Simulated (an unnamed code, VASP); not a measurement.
# TiPt (Ti-Pt-Pt-Ti stack, (100) layers): VASP beside the unnamed code, part 3 of 3

Wanted: the spread between two codes on one cell, functional and k mesh. The cell is taken from a series of runs on this material, whose earlier steps may have relaxed, scaled, displaced or heated it; both programs get it as it stands.

VASP 6.6.1 and the unnamed code.

So far: Starting point; VASP: zone-centre phonons, PBEsol.

## Step 3: unnamed code: zone-centre phonons, PBEsol

Level of this step: the unnamed code beside VASP: Kohn-Sham DFT, plane waves, PBEsol (unnamed code).

The unnamed code runs on its PAW soft_1 files.

The same cell, functional, mesh and smearing now go to the unnamed code, which takes its cutoff from its data sets.

input.yaml reads:

```yaml
crystal:
  lattice:
    - [2.7227743583, 0.0, 0.0]
    - [0.0, 2.7227743583, 0.0]
    - [0.0, 0.0, 35.5600002624]
  atoms:
    - { symbol: Ti, position: [0.0, 0.0, 0.1547313217] }
    - { symbol: Pt, position: [0.5, 0.5, 0.2071222835] }
    - { symbol: Pt, position: [0.0, 0.0, 0.2675683767] }
    - { symbol: Ti, position: [0.5, 0.5, 0.3199593385] }
  periodic: [true, true, false]
kpoints:
  mp_grid: { grid: [6, 6, 1] }
hamiltonian:
  xc: pbesol
  pseudopotentials: { kind: paw, paw: { folder: soft_1 }, xc_functional: pbe }
scf:
  occupations: { method: methfessel_paxton, width: 0.2 }
output:
  eigenvalues: true
phonons:
  method: dfpt
  qmesh: [2, 2, 1]
  temperatures: { t_max: 1000, t_step: 50 }
  qpath:
    path: [[0.0, 0.0, 0.0], [0.0, 0.5, 0.0], [0.5, 0.5, 0.0], [0.0, 0.0, 0.0]]
    npoints: 10
```

Run with:

```sh
dft run input.yaml --threads 4 --pin off --max-ram 12288MiB --backend cpu --events-out ev --progress --plain --runs-dir out
```

Numbers of over 12 decimals in the logs are rounded to 6 here.

The program printed:

```text
Warning: crystal.symmetry: narrowed to the stabiliser of the run's FFT grids — unitary ops 16 → 8. A phonons.method: dfpt run fills in the rows of the dynamical matrix that it does not solve by its symmetry operations, which is exact only for operations that map its FFT grids onto themselves: filled in by any other, the frequencies could depend on the order in which like atoms are typed, or, by more than the grids' own error, on where the crystal sits among the grids' points. Excluded: 8 operations. The run can therefore solve more perturbations, solve them on more k-points, or both, and cost more. [rest of the remark cut]
Engine: dft, aarch64-unknown-linux-gnu
Pseudopotentials: kind: paw
Pseudopotential: Ti, paw, valence charge 12, recommended cutoff 420 eV (normal), soft_1/Ti.paw
Pseudopotential: Pt, paw, valence charge 18, recommended cutoff 420 eV (normal), soft_1/Pt.paw
Functional definition: PBEsol
  exchange = pbesol_x
  correlation = pbesol_c
Crystal: 4 atoms, lattice volume = 263.624 Å³
Basis set: ecut = 420 eV, 5251 PW (Γ), exchange–correlation on 40×40×480 points (8 copies of the dense FFT grid, shifted against one another)
Bands: 36, of which v1, the nominal top of the filled ones, is band 30 counted from 1 (29 counted from 0)
Symmetry: 16 space group operations
k-points: 10 of 36 (irreducible under 8 space group operations)
Non-local potential: Ti, projectors of the file, l = 0: 3, l = 1: 2, l = 2: 3, l = 3: 1
Non-local potential: Pt, projectors of the file, l = 0: 3, l = 1: 2, l = 2: 2, l = 3: 1
PAW form: soft (Blöchl's): semilocal exchange-correlation on the pseudo side does not see the compensation charge
PAW frozen core: Ti, regenerated for the run's functional, and the local potential with it (the file was generated under x = pbe(κ = 0.804, μ = 0.219515), c = pbe(β = 0.066725))
PAW frozen core: Pt, regenerated for the run's functional, and the local potential with it (the file was generated under x = pbe(κ = 0.804, μ = 0.219515), c = pbe(β = 0.066725))
PAW one-centre angular grid: Ti, 590 points (default); XC on 64 Gauss nodes
PAW one-centre angular grid: Pt, 590 points (default); XC on 64 Gauss nodes
Initial density: superposition of atomic densities (neutral atoms: chi_scale 0, normalization atom)
Initial wavefunctions: pseudopotential atomic-orbital guess
Functional: x = pbesol(κ = 0.804, μ = 0.123457), c = pbesol(β = 0.046)
SCF iter   1: F=—  HF=-29723.361869 eV  |F-HF|=—  |Δ(HF+E_count)|=         —  Δρ=8.78e-2  dr2=6.87e1  ethr=3.10e-3  ⟨swp⟩=12.4  Hψ=2478  notcnv=0
preconditioner: auto → LDOS  [metal: Δε(μ)=0.028 eV  Ē_g=4.228 eV  σ=0.200 eV  W_gap=0.12  n_scr=24 (ndim 8)  ℏωp=12.1 eV  f_vac=0.703  D(μ)=9.83/eV (n_scr^D=80)  β→1.0]
SCF iter   2: F=—  HF=-29720.167257 eV  |F-HF|=—  |Δ(HF+E_count)|=    3.19e0  S|Δr|=    0.00e0  Δρ=4.04e-2  dr2=9.78e0  ethr=3.10e-3  ⟨swp⟩=4.7  Hψ=1104  notcnv=0  defer=6
SCF iter   3: F=—  HF=-29718.663254 eV  |F-HF|=—  |Δ(HF+E_count)|=    1.50e0  S|Δr|=    0.00e0  Δρ=1.23e-2  dr2=7.05e-1  ethr=3.10e-3  ⟨swp⟩=4.1  Hψ=997  notcnv=0  defer=3
SCF iter   4: F=—  HF=-29718.540945 eV  |F-HF|=—  |Δ(HF+E_count)|=   1.22e-1  S|Δr|=    0.00e0  Δρ=5.85e-3  dr2=1.12e-1  ethr=1.17e-3  ⟨swp⟩=3.4  Hψ=880  notcnv=0  defer=3
SCF iter   5: F=—  HF=-29718.530533 eV  |F-HF|=—  |Δ(HF+E_count)|=   1.04e-2  S|Δr|=    0.00e0  Δρ=2.52e-3  dr2=3.26e-2  ethr=1.87e-4  ⟨swp⟩=3.5  Hψ=739  notcnv=0  defer=3
SCF iter   6: F=—  HF=-29718.535438 eV  |F-HF|=—  |Δ(HF+E_count)|=   4.90e-3  S|Δr|=    0.00e0  Δρ=1.06e-3  dr2=1.50e-3  ethr=5.44e-5  ⟨swp⟩=3.4  Hψ=621  notcnv=0  defer=3
SCF iter   7: F=—  HF=-29718.536902 eV  |F-HF|=—  |Δ(HF+E_count)|=   1.46e-3  S|Δr|=    0.00e0  Δρ=3.73e-4  dr2=2.23e-4  ethr=2.51e-6  ⟨swp⟩=3.8  Hψ=827  notcnv=0  defer=3
SCF iter   8: F=—  HF=-29718.537127 eV  |F-HF|=—  |Δ(HF+E_count)|=   2.25e-4  S|Δr|=    0.00e0  Δρ=1.34e-4  dr2=1.35e-5  ethr=3.71e-7  ⟨swp⟩=3.3  Hψ=711  notcnv=0  defer=3
SCF iter   9: F=—  HF=-29718.537187 eV  |F-HF|=—  |Δ(HF+E_count)|=   5.95e-5  S|Δr|=    0.00e0  Δρ=3.22e-5  dr2=1.49e-6  ethr=2.25e-8  ⟨swp⟩=3.8  Hψ=748  notcnv=0  defer=3
SCF iter  10: F=—  HF=-29718.537091 eV  |F-HF|=—  |Δ(HF+E_count)|=   9.56e-5  S|Δr|=    0.00e0  Δρ=1.17e-5  dr2=2.37e-7  ethr=2.49e-9  ⟨swp⟩=4.2  Hψ=910  notcnv=0  defer=3
SCF iter  11: F=—  HF=-29718.537092 eV  |F-HF|=—  |Δ(HF+E_count)|=   8.96e-7  S|Δr|=    0.00e0  Δρ=4.22e-6  dr2=6.60e-8  ethr=3.95e-10  ⟨swp⟩=3.3  Hψ=725  notcnv=0  defer=3
SCF iter  12: F=—  HF=-29718.537092 eV  |F-HF|=—  |Δ(HF+E_count)|=   2.56e-7  S|Δr|=    0.00e0  Δρ=1.20e-6  dr2=2.24e-9  ethr=1.10e-10  ⟨swp⟩=3.3  Hψ=688  notcnv=0  defer=3
SCF iter  13: F=—  HF=-29718.537092 eV  |F-HF|=—  |Δ(HF+E_count)|=   4.77e-8  S|Δr|=    0.00e0  Δρ=3.31e-7  dr2=3.56e-10  ethr=3.74e-12  ⟨swp⟩=4.0  Hψ=880  notcnv=0  defer=3
SCF iter  14: F=—  HF=-29718.537092 eV  |F-HF|=—  |Δ(HF+E_count)|=   8.37e-9  S|Δr|=    0.00e0  Δρ=1.37e-7  dr2=2.84e-11  ethr=1.00e-12  ⟨swp⟩=3.6  Hψ=715  notcnv=0  defer=3
SCF iter  15: F=-29718.537092 eV  HF=-29718.537092 eV  |F-HF|=1.58e-9  |Δ(HF+E_count)|=   3.45e-9  S|Δr|=    0.00e0  Δρ=4.04e-8  dr2=1.69e-12  ethr=1.00e-12  ⟨swp⟩=17.2  Hψ=2965  notcnv=0
SCF 1 converged in 15 iterations: F = -29718.537092 eV  dr2 = 1.69e-12
  greatest PAW one-centre occupation: 1.000 electrons in one spin orbital (limit 2), on the Pt atom at site 2 (counted from 0), in its partial waves of l = 0
phonons: the bands overlap, so this run is a metal and interpolates without the dipole-dipole term. If the crystal is really an insulator or semiconductor, its LO-TO splitting is missing
NSCF: frozen V_eff on 10 k-points
WARN: eigensolver did not converge (k=1): 1 band(s) unlocked after 3 eigensolves, warm-restarted (20 sweeps on the last) at ethr=2.25e-12 eV (storage-precision floor; scheduled 1.00e-12 eV) (lowest unlocked band 35, counted from 0; max residual 7.60e-6 eV among the unlocked bands, 7.60e-6 eV over every band; other slots of this pass that fall short are told together in one closing line; warning suppressed until the next SCF loop or pass starts)
NSCF: frozen V_eff on 16 k-points
DFPT response loops at q = (0, 0, 0) (fractional): preconditioner auto → none (partly filled bands, converged f_vac=0.713); β = 0.50; Broyden in place of MSR1
NSCF: frozen V_eff on 32 k-points
DFPT response loops at q = (0, -0.5, 0) (fractional): mixed as the last ones told, above
NSCF: frozen V_eff on 32 k-points
DFPT response loops at q = (-0.5, -0.5, 0) (fractional): mixed as the last ones told, above
SCF converged after 15 iterations
Stability not checked: this state was not tested for a lower state beside it, because cold or Methfessel-Paxton smearing, or corrected tetrahedra, fill the levels in a way that the test cannot read (fill_not_monotonic; see scf.lower_state_search)
Free energy (F): -29718.537092 eV
Harris-Foulkes:  -29718.537092 eV  (|F-HF|=1.58e-9)
Internal energy: -29718.550500 eV  (E = F + TS)
E sigma→0 (E₀):  -29718.540444 eV
Entropy (-TS):   0.013408 eV (3.352 meV/atom)
Fermi energy:    -4.604241 eV
Step filling:    the computed levels leave a gap of 0.0503 eV = 0.3 smearing widths at the electron count; against every level under it full and every level over it empty, smearing changes F+E_penalty+E_count by -1.086 meV and its σ→0 estimate by -4.438 meV
--- Per-component energies (eV) ---
  E_band       = -2022.301604
  E_kinetic    = 1757.295377
  E_local      = -290062.153823  (includes V_loc(G=0)·N_el)
  E_nonlocal   = 538.310290
  E_hartree    = 143783.069425
  E_xc         = -692.924855
  E_vxc        = -832.297668  (∫ρ·V_xc dr)
  E_paw        = -20727.240542  (= ΣΔE_a)
  E_vpaw       = -989.596616  (= ΣTr[D̂ρ^β])
  E_aug_tail   = 0.002027  (compensation charges beyond the density's cutoff)
  E_ewald      = 135684.238771
  E_core_change = 0.852832  (= ΣΔE_core)
  E_smearing   = 0.013408  (= −TS)
  E_closure    = -0.000000  (closes the sum)
  Σ components = -29718.537092   (vs F -29718.537092, Δ=0.00e0)
--- Band table (eV; the first three rows and the last of 10) ---
  k-point 0: bands = [... 26 lower, -6.1430, -5.7366, -5.5445, -5.4698, -5.2769, -4.8514, -4.4585, -4.3029, ... 2 higher]
  k-point 1: bands = [... 26 lower, -5.8845, -5.7610, -5.4594, -5.2009, -5.0607, -5.0272, -4.3961, -4.0170, ... 2 higher]
  k-point 2: bands = [... 26 lower, -6.5416, -5.9660, -5.3105, -5.2189, -4.7540, -4.6323, -3.6171, -3.0694, ... 2 higher]
  k-point 9: bands = [... 26 lower, -4.6749, -4.6749, -4.0395, -4.0395, -3.3084, -3.3084, -2.2114, -2.2114, ... 2 higher]
--- Phonons (Γ-DFPT): 8 representative perturbations + reference (Σ response iterations 46) ---
  ASR residual: 4.043e-5 → 0.000e0 eV/Å²; symmetrization residual: 1.504e-5 eV/Å²
  The last average, over the group as it would stand without the narrowing to the FFT grids, took up to 8.214e-6 eV/Å² of the zone centre's force constants
  ASR residual per site (eV/Å²): 1.41e-5 3.79e-5 4.04e-5 2.54e-5
  Γ frequencies (cm⁻¹): 0.00 0.00 0.00 51.03 51.03 119.41 137.87 137.87 139.51 139.51 225.50 253.34
--- Phonons (arbitrary-q DFPT): 3 irreducible q on the 2×2×1 mesh ---
  q = [0.0000, 0.0000, 0.0000] (star 1, of the zone-centre solve; hermiticity 2.49e-6, symmetrization 4.85e-12, taken by the last average 6.79e-7): -0.00 -0.00 0.00 51.03 51.03 119.41 137.87 137.87 139.51 139.51 225.50 253.34
  q = [0.0000, -0.5000, 0.0000] (star 2, 12 solved perturbations on 16 of 36 k-point pairs; hermiticity 1.22e-6, symmetrization 1.14e-8, taken by the last average 4.30e-7): 87.52 87.52 100.61 100.61 116.02 116.02 138.46 138.46 212.28 212.28 272.47 272.47
  q = [-0.5000, -0.5000, 0.0000] (star 1, 8 solved perturbations in 104 linear systems a pass and spin channel, the states on 16 of 36 k-point pairs; hermiticity 1.28e-6, symmetrization 2.67e-9, taken by the last average 3.30e-7): 122.28 122.28 133.21 133.21 182.68 182.68 188.91 188.91 282.02 282.02 290.87 290.87
  sum rule: each row above includes the acoustic sum rule's correction from the zone centre's row sums; it moved no ω² by more than (0.38 cm⁻¹)²
  mesh force constants: q→R imaginary residual 9.44e-18; ASR residual 4.043e-5 → 0.000e0 eV/Å²; symmetrization residual 1.421e-14 eV/Å²
  interpolated dispersion: 31 rows × 12 modes
  density of states and harmonic sums: on the 24×24×1 q-mesh, interpolated from the force constants of a 2×2×1 supercell (no non-analytic term)
  largest difference from the sums on the solved wave vectors: F 1.09e-1 eV, S 1.73e-4 and C_V 6.42e-5 eV/K
  zero-point energy: 0.119545 eV/cell   skipped modes (ω ≤ 0): 3   left out of the sums: 4.34e-4 of the cell's modes: C_V's classical limit lies that fraction below 3 k_B per atom; for a crystal, a wire or a layer, F and S can be off by more, and a phonons.interpolated_qmesh denser along its periods is the remedy for the sampling
```

It took 2.8 min on 4 threads of Arm Neoverse V1, shared host; peak memory 1.1 GiB.

The column dr2 measures how far the density is from self-consistency, as an energy; F and HF (Harris–Foulkes) agree once it is small.

## Step 4: Side by side

Known differences besides the potentials themselves: the unnamed code cuts the interaction across the vacuum, VASP repeats the sheet with a dipole correction (LDIPOL); VASP's run holds the zone centre alone; the data sets hold 60 valence electrons in the unnamed code (on its PAW soft_1 files) and 44 in VASP; the cutoff is 420 eV in the unnamed code and 500 eV in VASP; the unnamed code makes its cores anew for this functional, VASP keeps those of its PBE data sets. Total energies have different zeros and are not compared.

Both answers:

| quantity | unnamed code | VASP | difference |
| --- | --- | --- | --- |
| frequency 12 of the sorted lists (cm⁻¹) | 253.3 | 432.9 | -179.5 |

That frequency is where the two lists differ most. Here are all the zone-centre modes by rising frequency (cm⁻¹; imaginary ones negative). Three are rigid translations and should lie at zero:

| program | modes |
| --- | --- |
| unnamed code | 0.0, 0.0, 0.0, 51.0, 51.0, 119.4, 137.9, 137.9, 139.5, 139.5, 225.5, 253.3 |
| VASP | -137.3, -0.5, -0.5, 50.9, 50.9, 125.9, 139.2, 139.2, 140.3, 140.3, 233.5, 432.9 |

Not compared: the zone-centre modes one by one (VASP has an acoustic mode far from zero). Where the cell holds vacuum, a pressure given here is an average over it and none of the material.

## Step 5: Summary of results

* difference in frequency 12 of the sorted lists (zone-centre phonons, PBEsol): -180 cm⁻¹

In words: The difference in frequency 12 of the sorted lists is -180 cm⁻¹ (zone-centre phonons, PBEsol). The data sets hold unlike numbers of valence electrons (60 in the unnamed code and 44 in VASP), so part of the differences may come from the potentials. What causes the difference of the zone-centre phonons, PBEsol pair stays open here. How closely two codes agree says nothing of how well the functional describes the real material.

## Correction: the dipole correction in a response run

The run discussed here is shown in an earlier part, not in this one.

The input of VASP's phonon run of TiPt at PBEsol combines linear response (IBRION = 8) with the dipole correction (LDIPOL). VASP doesn't warn of that, but in this version the combination can spoil the modes that move atoms along the normal. The modes show it: a free slab can be moved in any direction at no cost, so three of them must be zero, yet only two lie within 10 cm⁻¹ of zero.

The rerun leaves the dipole correction out. Changes to INCAR:

```diff
-LDIPOL = .TRUE.
-IDIPOL = 3
-DIPOL = 0.5 0.5 0.237
-LVHAR = .TRUE.
-KPAR = 2
+KPAR = 4
```

KPAR shares the k points among the ranks. Before and after:

| run | LDIPOL |
| --- | --- |
| first run | on |
| rerun | off |
| finite displacements | on |

The modes in cm⁻¹, with imaginary ones negative and each column sorted, so that a row need not be the same vibration throughout:

| no. | first run | rerun | finite displacements | unnamed code, unchanged |
| --- | --- | --- | --- | --- |
| 1 | -137.3 | -0.5 | -0.3 | 0.0 |
| 2 | -0.5 | -0.5 | -0.3 | 0.0 |
| 3 | -0.5 | -0.1 | -0.1 | 0.0 |
| 4 | 50.9 | 50.9 | 51.4 | 51.0 |
| 5 | 50.9 | 50.9 | 51.4 | 51.0 |
| 6 | 125.9 | 119.6 | 119.5 | 119.4 |
| 7 | 139.2 | 139.2 | 138.8 | 137.9 |
| 8 | 139.2 | 139.2 | 138.8 | 137.9 |
| 9 | 140.3 | 140.3 | 139.9 | 139.5 |
| 10 | 140.3 | 140.3 | 139.9 | 139.5 |
| 11 | 233.5 | 225.7 | 225.5 | 225.5 |
| 12 | 432.9 | 253.9 | 253.6 | 253.3 |

Finite displacements (IBRION = 6) are an independent check, and do work with the dipole correction. Row by row, the rerun and that check differ by at most 0.5 cm⁻¹. The first run was on 2 MPI ranks of Intel Xeon Platinum 8375C at 2.90GHz (Ice Lake), shared host. The new runs used another build of VASP 6.6.1, on 4 MPI ranks of AMD EPYC (Zen 3) in a virtual machine, shared host.

Row by row, the first run and the rerun differ most at no. 1 (-137.3 against -0.5 cm⁻¹), no. 11 (233.5 against 225.7 cm⁻¹) and no. 12 (432.9 against 253.9 cm⁻¹). Row by row, the rerun and the unnamed code differ by at most 1.4 cm⁻¹. The new values replace the first ones. The other numbers above are still those of the first settings.

[Lines on the potential files, build, host, timing and source positions are cut from VASP's logs without a mark.]

[Logs are printed without paths, hosts, clocks, repeated set-up lines and the standing remarks that a program may print on its own settings, such as how far it seeks lower states.]

[Hosts, paths, dates, database ids (printed as entryN), source tags and the programs' standing remarks are cut or masked in the printed files.]

[VASP runs that did not converge can be left out without a line of their own.]
